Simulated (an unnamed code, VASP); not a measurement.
## CdS (Hawleyite) in two plane-wave programs

Wanted: the spread between two codes on one cell, functional and k mesh. The cell is taken from a series of runs on this material, whose earlier steps may have relaxed, scaled, displaced or heated it; both programs get it as it stands.

Method: plane waves, with VASP 6.6.1 beside it; dielectric response at PBE, in the unnamed code.

## 1. Set-up

Symmetry: F-43m, No. 216, cubic system. The conventional cell has a = 5.833 Å, b = 5.833 Å, c = 5.833 Å, α = 90.00°, β = 90.00°, γ = 90.00°. Cd has 4 S at 2.53 Å nearest. Nearest to S lie 4 Cd at 2.53 Å. Farther neighbours and most contacts between anions are not listed.

As a file:

```cif
data_structure
_symmetry_space_group_name_H-M 'F-43m'
_symmetry_Int_Tables_number 216
_cell_length_a 5.8330
_cell_length_b 5.8330
_cell_length_c 5.8330
_cell_angle_alpha 90.000
_cell_angle_beta 90.000
_cell_angle_gamma 90.000
_cell_volume 198.46
loop_
_atom_site_label
_atom_site_type_symbol
_atom_site_symmetry_multiplicity
_atom_site_Wyckoff_symbol
_atom_site_fract_x
_atom_site_fract_y
_atom_site_fract_z
_atom_site_occupancy
Cd1 Cd 4 a 0.00000 0.00000 0.00000 1
S1 S 4 d 0.25000 0.25000 0.75000 1
```

## 2. VASP: dielectric response, PBE

The response to a field tests empty states and converges slowly with the mesh.

Lines of VASP's logs that name or quote its potential files are left out.

Contents of INCAR:

```
SYSTEM = CdS
PREC = Accurate
ENCUT = 400
EDIFF = 1E-08
NELM = 120
ISMEAR = 0
SIGMA = 0.01
LREAL = .FALSE.
ALGO = Normal
GGA = PE
NBANDS = 15
LORBIT = 11
LWAVE = .FALSE.
LCHARG = .FALSE.
ISIF = 2
LEPSILON = .TRUE.
LASPH = .TRUE.
GGA_COMPAT = .FALSE.
```

Contents of POSCAR:

```
CdS
1.0
    0.0000000000      2.9165000000      2.9165000000
    2.9165000000      0.0000000000      2.9165000000
    2.9165000000      2.9165000000      0.0000000000
Cd S
1 1
Direct
    0.0000000000      0.0000000000      0.0000000000
    0.2500000000      0.2500000000      0.2500000000
```

Contents of KPOINTS:

```
Automatic mesh
0
Gamma
6 6 6
0 0 0
```

The projector-augmented-wave data sets are Cd and S (PBE family, release 64).

On the command line:

```bash
mpirun -np 1 vasp_std
```

Numbers of over 12 decimals in the logs are rounded to 6 here.

Output:

```text
[banner, memory and clock lines left out]
running    1 mpi-ranks, on    1 nodes
 distrk:  each k-point on    1 cores,    1 groups
 distr:  one band on    1 cores,    1 groups

 POSCAR found type information on POSCAR CdS
 POSCAR found :  2 types and       2 ions
 LDA part: xc-table for (Slater+PW92), standard interpolation
 POSCAR, INCAR and KPOINTS ok, starting setup
 FFT: planning ... GRIDC
 FFT: planning ... GRID_SOFT
 FFT: planning ... GRID
 WAVECAR not read
 entering main loop
       N       E                     dE             d eps       ncg     rms          rms(c)
DAV:   1     0.917491236787E+02    0.91749E+02   -0.78181E+03   496   0.880E+02
DAV:   2    -0.309352583630E+01   -0.94843E+02   -0.89705E+02   592   0.242E+02
DAV:   3    -0.664115398708E+01   -0.35476E+01   -0.35406E+01   557   0.490E+01
DAV:   4    -0.666279351763E+01   -0.21640E-01   -0.21637E-01   620   0.377E+00
DAV:   5    -0.666308419260E+01   -0.29067E-03   -0.29067E-03   578   0.409E-01    0.815E+00
DAV:   6    -0.613571799548E+01    0.52737E+00   -0.88502E-01   713   0.123E+01    0.650E+00
DAV:   7    -0.611603039864E+01    0.19688E-01   -0.20804E-01   557   0.328E+00    0.319E+00
DAV:   8    -0.611626207615E+01   -0.23168E-03   -0.19408E-02   550   0.187E+00    0.314E-01
DAV:   9    -0.611612509661E+01    0.13698E-03   -0.23752E-03   593   0.759E-01    0.670E-02
DAV:  10    -0.611625724163E+01   -0.13215E-03   -0.27439E-04   550   0.172E-01    0.703E-02
DAV:  11    -0.611633597536E+01   -0.78734E-04   -0.11799E-04   558   0.998E-02    0.172E-02
DAV:  12    -0.611632698623E+01    0.89891E-05   -0.33550E-05   663   0.793E-02    0.979E-03
DAV:  13    -0.611632820504E+01   -0.12188E-05   -0.47813E-06   557   0.144E-02    0.117E-02
DAV:  14    -0.611632801999E+01    0.18506E-06   -0.23389E-07   620   0.292E-03    0.461E-03
DAV:  15    -0.611632800545E+01    0.14531E-07   -0.12445E-08   568   0.834E-04    0.199E-03
DAV:  16    -0.611632797228E+01    0.33174E-07   -0.15717E-08   536   0.101E-03    0.248E-04
DAV:  17    -0.611632797350E+01   -0.12158E-08   -0.20772E-09   345   0.397E-04
   1 F= -.61163280E+01 E0= -.61163280E+01  d E =-.186118E-21
 Linear response reoptimize wavefunctions to high precision
DAV:   1    -0.611632797745E+01   -0.39568E-08   -0.21322E-10   373   0.145E-04
DAV:   2    -0.611632797740E+01    0.56843E-10   -0.31856E-11   338   0.464E-05
 Linear response G [H, r] |phi>, progress :
  Direction:   1
       N       E                     dE             d eps       ncg     rms
RMM:   1    -0.845031820173E+02   -0.84503E+02   -0.13975E+01   909   0.705E+01
RMM:   2    -0.793097402707E+02    0.51934E+01   -0.70657E+00   798   0.182E+01
RMM:   3    -0.793658849897E+02   -0.56145E-01   -0.16786E-01   820   0.259E+00
RMM:   4    -0.793672427368E+02   -0.13577E-02   -0.31003E-03   863   0.333E-01
RMM:   5    -0.793672548360E+02   -0.12099E-04   -0.47750E-05   872   0.535E-02
RMM:   6    -0.793672597343E+02   -0.48983E-05   -0.59548E-06   881   0.877E-03
RMM:   7    -0.793672596220E+02    0.11236E-06   -0.16415E-06   902   0.173E-03
RMM:   8    -0.793672596980E+02   -0.76043E-07   -0.10000E-06   752   0.561E-04
RMM:   9    -0.793672596926E+02    0.54109E-08   -0.26491E-06   681   0.383E-04
RMM:  10    -0.793672598848E+02   -0.19215E-06   -0.56728E-05   608   0.361E-04
RMM:  11    -0.793672599301E+02   -0.45315E-07   -0.41827E-04   577   0.357E-04
RMM:  12    -0.793672598807E+02    0.49389E-07   -0.40737E-04   550   0.358E-04
 Linear response G [H, r] |phi>, progress :
  Direction:   2
       N       E                     dE             d eps       ncg     rms
RMM:   1    -0.847628235399E+02   -0.84763E+02   -0.32614E+01   913   0.696E+01
RMM:   2    -0.802775243960E+02    0.44853E+01   -0.63827E+00   781   0.178E+01
RMM:   3    -0.803352993579E+02   -0.57775E-01   -0.14216E-01   818   0.250E+00
RMM:   4    -0.803367849797E+02   -0.14856E-02   -0.27517E-03   859   0.322E-01
RMM:   5    -0.803367938785E+02   -0.88988E-05   -0.39454E-05   867   0.522E-02
RMM:   6    -0.803367987675E+02   -0.48890E-05   -0.14047E-06   879   0.850E-03
RMM:   7    -0.803367987399E+02    0.27631E-07    0.53972E-06   890   0.166E-03
RMM:   8    -0.803367991403E+02   -0.40042E-06    0.18534E-05   751   0.535E-04
RMM:   9    -0.803367987921E+02    0.34820E-06   -0.36989E-07   673   0.364E-04
RMM:  10    -0.803367987427E+02    0.49461E-07    0.11781E-05   596   0.338E-04
RMM:  11    -0.803367987428E+02   -0.14718E-09    0.90815E-06   560   0.337E-04
RMM:  12    -0.803367987431E+02   -0.30991E-09    0.34797E-07   545   0.338E-04
 Linear response G [H, r] |phi>, progress :
  Direction:   3
       N       E                     dE             d eps       ncg     rms
RMM:   1    -0.721782418391E+02   -0.72178E+02    0.11256E+02   886   0.725E+01
RMM:   2    -0.707810236472E+02    0.13972E+01   -0.73531E+00   795   0.181E+01
RMM:   3    -0.708423066743E+02   -0.61283E-01   -0.21098E-01   804   0.267E+00
RMM:   4    -0.708433644074E+02   -0.10577E-02   -0.37804E-03   829   0.366E-01
RMM:   5    -0.708433918500E+02   -0.27443E-04   -0.11563E-04   848   0.588E-02
RMM:   6    -0.708433923369E+02   -0.48685E-06   -0.55948E-06   867   0.982E-03
RMM:   7    -0.708433923478E+02   -0.10975E-07   -0.88464E-06   858   0.188E-03
RMM:   8    -0.708433923354E+02    0.12439E-07   -0.36786E-06   730   0.544E-04
[...]
dielectric tensor                  component  1 :     8.405     2.542     0.847
 Linear response to external field (no local field effect), progress :
  Direction:   2
       N       E                     dE             d eps       ncg     rms          rms(c)
RMM:   1    -0.936467890344E+00   -0.93647E+00   -0.47543E+00  1005   0.338E+00
RMM:   2    -0.103724955129E+01   -0.10078E+00   -0.17081E-02   790   0.637E-01
RMM:   3    -0.103745585700E+01   -0.20631E-03   -0.23898E-04   791   0.689E-02
RMM:   4    -0.103745897250E+01   -0.31155E-05   -0.47835E-06   805   0.103E-02
RMM:   5    -0.103745899789E+01   -0.25386E-07   -0.17088E-07   813   0.153E-03
RMM:   6    -0.103745899867E+01   -0.78291E-09   -0.94022E-08   669   0.259E-04
 change of polarisation eV/A/(eV/A) component  2 :     0.697     2.075    -0.275
 dielectric tensor                  component  2 :     2.542     8.567    -1.002
 Linear response to external field (no local field effect), progress :
  Direction:   3
       N       E                     dE             d eps       ncg     rms          rms(c)
RMM:   1    -0.602093963442E+00   -0.60209E+00   -0.30809E+00   960   0.283E+00
RMM:   2    -0.671282288823E+00   -0.69188E-01   -0.10391E-02   787   0.559E-01
RMM:   3    -0.671411539309E+00   -0.12925E-03   -0.17375E-04   776   0.630E-02
RMM:   4    -0.671413370827E+00   -0.18315E-05   -0.42744E-06   798   0.928E-03
RMM:   5    -0.671413385445E+00   -0.14617E-07   -0.18189E-07   788   0.139E-03
RMM:   6    -0.671413386230E+00   -0.78508E-09   -0.63315E-08   646   0.235E-04
 change of polarisation eV/A/(eV/A) component  3 :     0.232    -0.275     1.343
 dielectric tensor                  component  3 :     0.845    -1.001     5.897
 Linear response to external field, progress :
  Direction:   1
       N       E                     dE             d eps       ncg     rms          rms(c)
RMM:   1    -0.816035334453E+00   -0.81604E+00   -0.41465E+00  2799   0.318E+00
RMM:   2    -0.907672549596E+00   -0.91637E-01   -0.13917E-02  2264   0.609E-01    0.167E+00
RMM:   3    -0.880329020741E+00    0.27344E-01   -0.30612E-02  2210   0.861E-01    0.923E-01
RMM:   4    -0.905442412342E+00   -0.25113E-01   -0.22919E-02  2246   0.802E-01    0.239E-01
RMM:   5    -0.926067821634E+00   -0.20625E-01   -0.16043E-03  2199   0.242E-01    0.545E-02
RMM:   6    -0.929111607128E+00   -0.30438E-02   -0.10585E-04  2179   0.626E-02    0.160E-02
RMM:   7    -0.929735490445E+00   -0.62388E-03   -0.15105E-05  2280   0.169E-02    0.397E-03
RMM:   8    -0.929959188020E+00   -0.22370E-03   -0.86626E-06  2110   0.864E-03    0.163E-03
RMM:   9    -0.929945825949E+00    0.13362E-04    0.36184E-06  2388   0.145E-03    0.739E-04
RMM:  10    -0.929949757157E+00   -0.39312E-05    0.13888E-05  2284   0.111E-03    0.262E-04
RMM:  11    -0.929950959886E+00   -0.12027E-05    0.15907E-06  2181   0.232E-04    0.853E-05
RMM:  12    -0.929950820367E+00    0.13952E-06    0.45754E-07  1964   0.158E-04    0.221E-05
RMM:  13    -0.929950468783E+00    0.35158E-06   -0.16367E-06  1192   0.425E-05    0.144E-05
RMM:  14    -0.929950321832E+00    0.14695E-06   -0.18354E-06   824   0.481E-05    0.225E-06
 change of polarisation eV/A/(eV/A) component  1 :     1.733     0.378     0.125
 dielectric tensor                  component  1 :     7.321     1.379     0.457
 Linear response to external field, progress :
  Direction:   2
       N       E                     dE             d eps       ncg     rms          rms(c)
RMM:   1    -0.816235018378E+00   -0.81624E+00   -0.41483E+00  2799   0.318E+00
RMM:   2    -0.907834541655E+00   -0.91600E-01   -0.13822E-02  2271   0.609E-01    0.167E+00
RMM:   3    -0.880521062636E+00    0.27313E-01   -0.30604E-02  2215   0.861E-01    0.923E-01
RMM:   4    -0.905631370143E+00   -0.25110E-01   -0.22859E-02  2249   0.800E-01    0.239E-01
RMM:   5    -0.926264866808E+00   -0.20633E-01   -0.15639E-03  2197   0.242E-01    0.549E-02
RMM:   6    -0.929304169529E+00   -0.30393E-02   -0.10404E-04  2172   0.625E-02    0.158E-02
RMM:   7    -0.929933855503E+00   -0.62969E-03   -0.12548E-05  2275   0.168E-02    0.398E-03
RMM:   8    -0.930157276593E+00   -0.22342E-03   -0.75163E-06  2109   0.865E-03    0.163E-03
RMM:   9    -0.930144152637E+00    0.13124E-04    0.34049E-07  2398   0.144E-03    0.743E-04
RMM:  10    -0.930148086067E+00   -0.39334E-05    0.32011E-06  2288   0.111E-03    0.266E-04
RMM:  11    -0.930149293890E+00   -0.12078E-05    0.34485E-06  2184   0.225E-04    0.859E-05
RMM:  12    -0.930149078503E+00    0.21539E-06    0.13891E-06  1932   0.148E-04    0.190E-05
RMM:  13    -0.930148769891E+00    0.30861E-06    0.22839E-06  1166   0.354E-05    0.136E-05
RMM:  14    -0.930148644554E+00    0.12534E-06    0.53204E-07   775   0.371E-05    0.101E-06
 change of polarisation eV/A/(eV/A) component  2 :     0.378     1.734     0.103
 dielectric tensor                  component  2 :     1.377     7.323     0.376
 Linear response to external field, progress :
  Direction:   3
       N       E                     dE             d eps       ncg     rms          rms(c)
RMM:   1    -0.828919964051E+00   -0.82892E+00   -0.42751E+00  2792   0.318E+00
RMM:   2    -0.907866892286E+00   -0.78947E-01   -0.13698E-02  2271   0.606E-01    0.167E+00
RMM:   3    -0.880518125683E+00    0.27349E-01   -0.30556E-02  2210   0.861E-01    0.923E-01
RMM:   4    -0.905631768032E+00   -0.25114E-01   -0.22821E-02  2250   0.802E-01    0.239E-01
RMM:   5    -0.926265402614E+00   -0.20634E-01   -0.15889E-03  2199   0.242E-01    0.546E-02
RMM:   6    -0.929306827112E+00   -0.30414E-02   -0.99881E-05  2178   0.627E-02    0.160E-02
RMM:   7    -0.929931926869E+00   -0.62510E-03   -0.15250E-05  2277   0.169E-02    0.398E-03
RMM:   8    -0.930155817831E+00   -0.22389E-03   -0.87332E-06  2103   0.865E-03    0.163E-03
RMM:   9    -0.930142406033E+00    0.13412E-04    0.31989E-06  2400   0.144E-03    0.741E-04
RMM:  10    -0.930146311084E+00   -0.39051E-05    0.81377E-06  2274   0.110E-03    0.263E-04
RMM:  11    -0.930147547563E+00   -0.12365E-05    0.47788E-06  2183   0.226E-04    0.853E-05
RMM:  12    -0.930147346368E+00    0.20120E-06    0.37020E-06  1924   0.148E-04    0.190E-05
RMM:  13    -0.930147019630E+00    0.32674E-06   -0.10771E-06  1166   0.366E-05    0.136E-05
RMM:  14    -0.930146885574E+00    0.13406E-06   -0.69322E-07   779   0.378E-05    0.114E-06
 change of polarisation eV/A/(eV/A) component  3 :     0.289     0.215     1.734
 dielectric tensor                  component  3 :     1.053     0.783     7.323
 Born effective charges drift removed
```

Hardware: 1 MPI rank of Intel Xeon Platinum 8375C at 2.90GHz (Ice Lake), shared host.

OUTCAR, selected parts (step 2):

```text
ion  position               nearest neighbor table
   1  0.000  0.000  0.000-   2 2.53   2 2.53   2 2.53   2 2.53
   2  0.250  0.250  0.250-   1 2.53   1 2.53   1 2.53   1 2.53

  LATTYP: Found a face centered cubic cell.
 ALAT       =     5.8330000000

 Subroutine GETGRP returns: Found 24 space group operations
 (whereof 24 operations were pure point group operations)

The static configuration has the point symmetry T_d .

 Found     16 irreducible k-points:

   k-points           NKPTS =     16   k-points in BZ     NKDIM =     16   number of bands    NBANDS=     15

   dimension x,y,z NGX =    28 NGY =   28 NGZ =   28
   dimension x,y,z NGXF=    56 NGYF=   56 NGZF=   56

   ENCUT  =  400.0 eV  29.40 Ry    5.42 a.u.   6.73  6.73  6.73*2*pi/ulx,y,z

   NELECT =      18.0000    total number of electrons

 k-points in reciprocal lattice and weights: Automatic mesh
   0.00000000  0.00000000  0.00000000       0.005
   0.16666667  0.00000000  0.00000000       0.037
   0.33333333  0.00000000  0.00000000       0.037
   0.50000000  0.00000000  0.00000000       0.019
   0.16666667  0.16666667  0.00000000       0.028
   0.33333333  0.16666667  0.00000000       0.111
   0.50000000  0.16666667  0.00000000       0.111
  -0.33333333  0.16666667  0.00000000       0.111
  -0.16666667  0.16666667  0.00000000       0.056
[...]
-0.33333333  0.33333333  0.16666667       0.111
  -0.33333333  0.50000000  0.16666667       0.056

 average (electrostatic) potential at core
       1 -39.2796       2 -89.1652

  Total        0.8683536      0.8683536      0.8683536      0.0000000     -0.0000000      0.0000000
  in kB       28.0408557     28.0408557     28.0408557      0.0000000     -0.0000000      0.0000000
  external PRESSURE =      28.0408557 kB  Pullay stress =       0.0000000 kB

  energy-cutoff  :      400.00
  volume of cell :       49.62
      direct lattice vectors                 reciprocal lattice vectors
     0.000000000  2.916500000  2.916500000    -0.171438368  0.171438368  0.171438368
     2.916500000  0.000000000  2.916500000     0.171438368 -0.171438368  0.171438368
     2.916500000  2.916500000  0.000000000     0.171438368  0.171438368 -0.171438368

 POSITION                                       TOTAL-FORCE (eV/Angst)
 -----------------------------------------------------------------------------------
      0.00000      0.00000      0.00000        -0.000000     -0.000000     -0.000000
      1.45825      1.45825      1.45825         0.000000      0.000000      0.000000
 -----------------------------------------------------------------------------------
    total drift:                                0.000000      0.000000     -0.000000

 MACROSCOPIC STATIC DIELECTRIC TENSOR (including local field effects in DFT)
 ------------------------------------------------------
           7.322357     0.000000     0.000000
          -0.000000     7.322357     0.000000
          -0.000000    -0.000000     7.322357
 ------------------------------------------------------

 PIEZOELECTRIC TENSOR (including local field effects)  for field in x, y, z        (C/m^2)
          XX          YY          ZZ          XY          YZ          ZX
  --------------------------------------------------------------------------------
  x    -0.00000    -0.00000     0.00000     0.00000    -0.66516     0.00000
  y     0.00000    -0.00000    -0.00000    -0.00000    -0.00000    -0.66516
  z     0.00000     0.00000     0.00000    -0.66516    -0.00000     0.00000

 BORN EFFECTIVE CHARGES (including local field effects) (in |e|, cummulative output)
 ---------------------------------------------------------------------------------
 ion    1
    1     2.27452     0.00000     0.00000
    2    -0.00000     2.27452     0.00000
    3    -0.00000     0.00000     2.27452
 ion    2
    1    -2.27452    -0.00000     0.00000
    2     0.00000    -2.27452     0.00000
    3     0.00000    -0.00000    -2.27452
```

The gap is read on the k-mesh alone, so it is an upper bound where the band edges lie off the mesh. Energies printed during the response cycles are not total energies of the cell. The dielectric response converges more slowly with the mesh than energies do, so tensor and charges may still move on a finer one.

## A fault in the set-up: too coarse a k mesh for the dielectric tensor

The dielectric tensor of VASP's dielectric run in step 2 comes from a 6×6×6 mesh. It converges far more slowly with the k mesh than the energy does, because the transitions with the least energy weigh most and often lie in a small part of the zone. VASP doesn't warn of that, so only denser meshes can show it.

The rerun has a denser mesh. Changes to INCAR:

```diff
+KPAR = 8
```

KPOINTS:

```
Automatic mesh
0
Gamma
18 18 18
0 0 0
```

KPAR shares the k points among the ranks. The runs of the test:

| run | k mesh | ε∞ xx | Born charge xx of the first Cd (e) | Born charge xx of the first S (e) |
| --- | --- | --- | --- | --- |
| first run | 6×6×6 | 7.322 | 2.275 | -2.275 |
| the same again | 6×6×6 | 7.323 | 2.275 | -2.275 |
| test | 9×9×9 | 6.355 | 2.198 | -2.198 |
| test | 12×12×12 | 6.188 | 2.188 | -2.188 |
| rerun | 18×18×18 | 6.138 | 2.186 | -2.186 |

The last step of the series changes these results by at most 0.051 in ε∞ and 0.003 e, which is about how well the rerun is converged in this setting. The first run was on 1 MPI rank of Intel Xeon Platinum 8375C at 2.90GHz (Ice Lake), shared host. The new runs used another build of VASP 6.6.1, on 8 MPI ranks of AMD EPYC (Zen 3) in a virtual machine, shared host.

ε∞ xx goes from 7.322 to 6.138 (-16.2 %), the Born charge xx of the first Cd goes from 2.275 to 2.186 e (-3.9 %) and the Born charge xx of the first S goes from -2.275 to -2.186 e (-3.9 %). These values supersede the first ones. Other numbers and conclusions above still rest on the first settings, and may be off too.

[end of part 1 of 2]

[Lines on the potential files, build, host, timing and source positions are cut from VASP's logs without a mark.]

[Logs are printed without paths, hosts, clocks, repeated set-up lines and the standing remarks that a program may print on its own settings, such as how far it seeks lower states.]

[Hosts, paths, dates, database ids (printed as entryN), source tags and the programs' standing remarks are cut or masked in the printed files.]
